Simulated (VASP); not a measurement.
# Al (P6_3/mmc) in VASP: elastic constants with PBE+D3(BJ)

Aim: the elastic constants of Al with PBE+D3(BJ).

All numbers are computed with VASP 6.6.1; they aren't measurements. Logs are shortened: lines on timing, memory, paths and dates and some standing lists are left out, and cuts for length are marked.

### 1 The cell of the first run

The structure is hexagonal, space group P6_3/mmc (No. 194). The conventional cell has a = 2.600 Å, b = 2.600 Å, c = 8.512 Å, α = 90.00°, β = 90.00°, γ = 120.00°. Within 3.4 Å of Al (site symmetry -3m) lie 12 Al at 2.60 Å. Within 3.4 Å of Al (site symmetry -6m2) lie 12 Al at 2.60 Å.

This isn't the form of Al at room conditions, which is fcc.

### 2 Elastic constants, PBE+D3(BJ)

Contents of INCAR:

```
PREC     = Accurate       # precision mode
ENCUT    = 600            # plane-wave cutoff, eV
EDIFF    = 1E-8           # SCF threshold, eV
ISMEAR   = -1             # smearing method
SIGMA    = 0.15           # smearing width, eV
LREAL    = F              # projectors in reciprocal space
LASPH    = T              # aspherical terms in the spheres
NELM     = 80             # most SCF steps
ALGO     = Normal         # electronic algorithm
ISIF     = 3              # what is computed and relaxed
LWAVE    = F              # write WAVECAR
LCHARG   = F              # write CHGCAR
GGA      = PE             # functional
IVDW     = 12             # dispersion correction
IBRION   = 6              # ionic algorithm
NFREE    = 2            
POTIM    = 0.015          # step
NSW      = 1              # ionic steps
```

Contents of KPOINTS:

```
regular mesh
0
Gamma
  18 18 6
```

Contents of POSCAR:

```
Al
1.0
    2.5995415600      0.0000000000      0.0000000000
   -1.2997707800      2.2512690291      0.0000000000
    0.0000000000      0.0000000000      8.5117214211
Al
4
Direct
    0.0000000000      0.0000000000      0.0000000000
    0.3333333333      0.6666666667      0.2500000000
    0.0000000000      0.0000000000      0.5000000000
    0.6666666667      0.3333333333      0.7500000000
```

Potentials or basis: VASP PAW PBE potentials, release 64 (Al).

Command:

```bash
> cat potpaw_PBE.64/Al/POTCAR > POTCAR
> mpirun -np 1 vasp_std > vasp.out
```

OUTCAR:

```text
PREC = Accurate
   ENCUT = 600
   EDIFF = 1E-8
   ISMEAR = -1
   LREAL = F
   LASPH = T
   NELM = 80
   ISIF = 3
   GGA = PE
   IVDW = 12
   IBRION = 6
   NFREE = 2
   POTIM = 0.015
   NSW = 1
 IVDW          = 12

 ion  position               nearest neighbor table
   1  0.000  0.000  0.000-   2 2.60   4 2.60   2 2.60   4 2.60   4 2.60   2 2.60
   2  0.333  0.667  0.250-   1 2.60   3 2.60   1 2.60   3 2.60   1 2.60   3 2.60
   3  0.000  0.000  0.500-   2 2.60   4 2.60   2 2.60   4 2.60   4 2.60   2 2.60
   4  0.667  0.333  0.750-   1 2.60   3 2.60   1 2.60   3 2.60   1 2.60   3 2.60

  LATTYP: Found a hexagonal cell.
 ALAT       =     2.5995415600
 C/A-ratio  =     3.2743163456

  Lattice vectors:

 A1 = (   2.5995415600,   0.0000000000,   0.0000000000)
 A2 = (  -1.2997707800,   2.2512690291,   0.0000000000)
 A3 = (   0.0000000000,   0.0000000000,   8.5117214211)

Analysis of symmetry for initial positions (statically):
=====================================================================
 Subroutine PRICEL returns:
 Original cell was already a primitive cell.

 Routine SETGRP: Setting up the symmetry group for a
 hexagonal supercell.

 Subroutine GETGRP returns: Found 24 space group operations
 (whereof 12 operations were pure point group operations)
 out of a pool of 24 trial point group operations.

The static configuration has the point symmetry D_3d.
 The point group associated with its full space group is D_6h.

Analysis of symmetry for dynamics (positions and initial velocities):
=====================================================================
 Subroutine PRICEL returns:
 Original cell was already a primitive cell.

 Routine SETGRP: Setting up the symmetry group for a
 hexagonal supercell.

 Subroutine GETGRP returns: Found 24 space group operations
 (whereof 12 operations were pure point group operations)
 out of a pool of 24 trial point group operations.

The dynamic configuration has the point symmetry D_3d.
 The point group associated with its full space group is D_6h.
[... 387 lines left out ...]
      5       6.4313      2.00000
      6      15.2408      0.00000
      7      15.2633      0.00000
      8      23.9730      0.00000
      9      23.9730      0.00000
     10      24.2060      0.00000
[... 287 lines left out ...]
 k-point    24 :       0.3889    0.1111    0.0000
  band No.  band energies     occupation
      1       3.8979      2.00000
      2       5.7183      2.00000
      3       5.7717      2.00000
      4       6.9208      2.00000
      5       8.8945      2.00000
      6       8.9758      2.00000
      7      10.9849      1.65410
      8      12.0721      0.00678
      9      13.8797      0.00000
     10      13.9202      0.00000

 [... further k-points ...]

------------------------ aborting loop because EDIFF is reached ----------------------------------------

 Edisp (eV)   -1.80328

 E8    (eV) :    -0.8102
[... 27 lines left out ...]
  FREE ENERGIE OF THE ION-ELECTRON SYSTEM (eV)
  ---------------------------------------------------
  free  energy   TOTEN  =       -15.1579457967 eV

  energy  without entropy=      -15.0648208887  energy(sigma->0) =      -15.11138334

 INTERNAL STRAIN TENSORS FROM STRAINED CELLS
 ============================================

 INTERNAL STRAIN TENSOR FOR ION    1 for displacements in x,y,z  (eV/Angst):
          X           Y           Z          XY          YZ          ZX
  --------------------------------------------------------------------------------
  x     0.00000     0.00000     0.00000     0.00000    -0.00000    -0.00000
  y     0.00000     0.00000     0.00000     0.00000     0.00000     0.00000
  z    -0.00000     0.00000    -0.00000     0.00000     0.00000     0.00000

 INTERNAL STRAIN TENSORS FROM DISPLACED ATOMS
 ============================================

 INTERNAL STRAIN TENSOR FOR ION    1 for displacements in x,y,z  (eV/Angst):
          X           Y           Z          XY          YZ          ZX
  --------------------------------------------------------------------------------
  x     0.00000     0.00000     0.00000     0.00000     0.00000     0.00000
  y     0.00000     0.00000     0.00000     0.00000     0.00000     0.00000
  z     0.00000     0.00000     0.00000     0.00000     0.00000     0.00000

 INTERNAL STRAIN TENSOR FOR ION    4 for displacements in x,y,z  (eV/Angst):
          X           Y           Z          XY          YZ          ZX
  --------------------------------------------------------------------------------
  x     0.00000     0.00000     0.00000    -1.85310     0.00000     0.00000
  y    -1.85310     1.85310    -0.00000     0.00000     0.00000     0.00000
  z     0.00000    -0.00000     0.00000     0.00000     0.00000     0.00000

 Eigenvectors and eigenvalues of the dynamical matrix
 ----------------------------------------------------

   1 f  =   15.286927 THz    96.050593 2PiTHz  509.916984 cm-1    63.221620 meV
             X         Y         Z           dx          dy          dz
      0.000000  0.000000  0.000000     0.000000   -0.000000   -0.499998
     -0.000000  1.500846  2.127930    -0.000000    0.000000    0.500002
      0.000000  0.000000  4.255861     0.000000   -0.000000   -0.499998
      1.299771  0.750423  6.383791    -0.000000    0.000000    0.500002
[... 71 lines left out ...]
  12 f/i=    0.000101 THz     0.000638 2PiTHz    0.003385 cm-1     0.000420 meV
             X         Y         Z           dx          dy          dz
      0.000000  0.000000  0.000000    -0.488413    0.106981   -0.000001
     -0.000000  1.500846  2.127930    -0.488428    0.106984   -0.000001
      0.000000  0.000000  4.255861    -0.488413    0.106981   -0.000001
      1.299771  0.750423  6.383791    -0.488428    0.106984   -0.000001

--------------------------------------------------------------------------------------------------------

 ELASTIC MODULI CONTR FROM IONIC RELAXATION (kBar)
 Direction    XX          YY          ZZ          XY          YZ          ZX
 --------------------------------------------------------------------------------
 XX         -75.6007     75.6007     -0.0000      0.0000      0.0000      0.0000
 YY          75.6007    -75.6007      0.0000     -0.0000      0.0000      0.0000
 ZZ          -0.0000      0.0000     -0.0000      0.0000      0.0000      0.0000
 XY           0.0000     -0.0000      0.0000    -75.6007      0.0000      0.0000
 YZ           0.0000      0.0000      0.0000      0.0000      0.0000      0.0000
 ZX           0.0000      0.0000      0.0000      0.0000      0.0000      0.0000
 --------------------------------------------------------------------------------

 TOTAL ELASTIC MODULI (kBar)
 Direction    XX          YY          ZZ          XY          YZ          ZX
 --------------------------------------------------------------------------------
 XX        3258.5700   1326.1486    948.7986      0.0000      0.0000     -0.0000
 YY        1326.1486   3258.5700    948.7986     -0.0000     -0.0000      0.0000
 ZZ         948.7986    948.7986   3544.0546      0.0000      0.0000      0.0000
 XY           0.0000     -0.0000      0.0000    966.2107     -0.0000      0.0000
 YZ           0.0000     -0.0000      0.0000      0.0000    781.4991      0.0000
 ZX           0.0000      0.0000      0.0000      0.0000      0.0000    781.4991
 --------------------------------------------------------------------------------
```

Wall time 60 min (1 thread of Oxide Virtual Turin-like, shared host); peak memory 0.64 GiB.

Results:

```yaml
Voigt_bulk_modulus: 218 GPa
Highest_phonon_frequency_at_Γ: 510 cm⁻¹
Dispersion_energy_per_atom: -0.451 eV
```

Phonon frequencies in cm⁻¹ (negative: imaginary):
| q point | frequencies |
| --- | --- |
| (0.000, 0.000, 0.000) | 0 0 0 150 150 172 172 232 232 363 363 510 |

Elastic tensor in Voigt notation (GPa, in the Cartesian axes of the cell as first typed):
```
361 168 130   0   0   0
168 361 130   0   0   0
130 130 389   0   0   0
  0   0   0  78   0   0
  0   0   0   0  78   0
  0   0   0   0   0  97
```

Clamped-ion elastic tensor (GPa):
```
368 160 130   0   0   0
160 368 130   0   0   0
130 130 389   0   0   0
  0   0   0  78   0   0
  0   0   0   0  78   0
  0   0   0   0   0 104
```

Pressure term: the cell is under a pressure of 35.0 GPa, the mean of the first three numbers on the first "in kB" line of OUTCAR. With IBRION = 6, VASP's tables follow a convention in which the nine constants of the upper-left block (C11, C12, …, C33) lack the cell's pressure, while stability, moduli and sound speeds follow from the slopes of stress against strain, which include it. So 35.0 GPa was added to those nine, and the others, such as C44, are unchanged. That makes C11 361 GPa in place of 326, and the Voigt bulk modulus 218 GPa in place of 183. The table in the OUTCAR excerpt is as VASP printed it.

Caveat: the cell is under stress, which shifts elastic constants.

Refining the calculation:

There is a warning in the output of the VASP run above:

```
Your highest band is occupied at some k-points! Unless you are
performing a calculation for an insulator or semiconductor, without
unoccupied bands, you have included TOO FEW BANDS!! Please increase
the parameter NBANDS in file INCAR to ensure that the highest band
is unoccupied at all k-points. It is always recommended to include
a few unoccupied bands to accelerate the convergence of
molecular-dynamics runs (even for insulators or semiconductors),
since the presence of unoccupied bands improves wavefunction
prediction and helps to suppress 'band-crossings'.
```

With 10 bands the highest one wasn't always empty. A run without an empty band can't tell whether further states should be occupied, and if they should, its results are off.

So the calculation was run again with this line in the INCAR, all else as before:

```
NBANDS = 16
```

The warning no longer appears.

|  | first run | second run |
| --- | --- | --- |
| lowest mode of the calculated cell (cm⁻¹) | 0 | 0 |
| highest mode of the calculated cell (cm⁻¹) | 510 | 510 |

Here the values hardly move, which could only be known by checking.

Both runs used VASP 6.6.1, the later one in a build with local bug fixes. The second took 97 min on one core of an Intel Xeon Platinum 8375C, on a shared host.
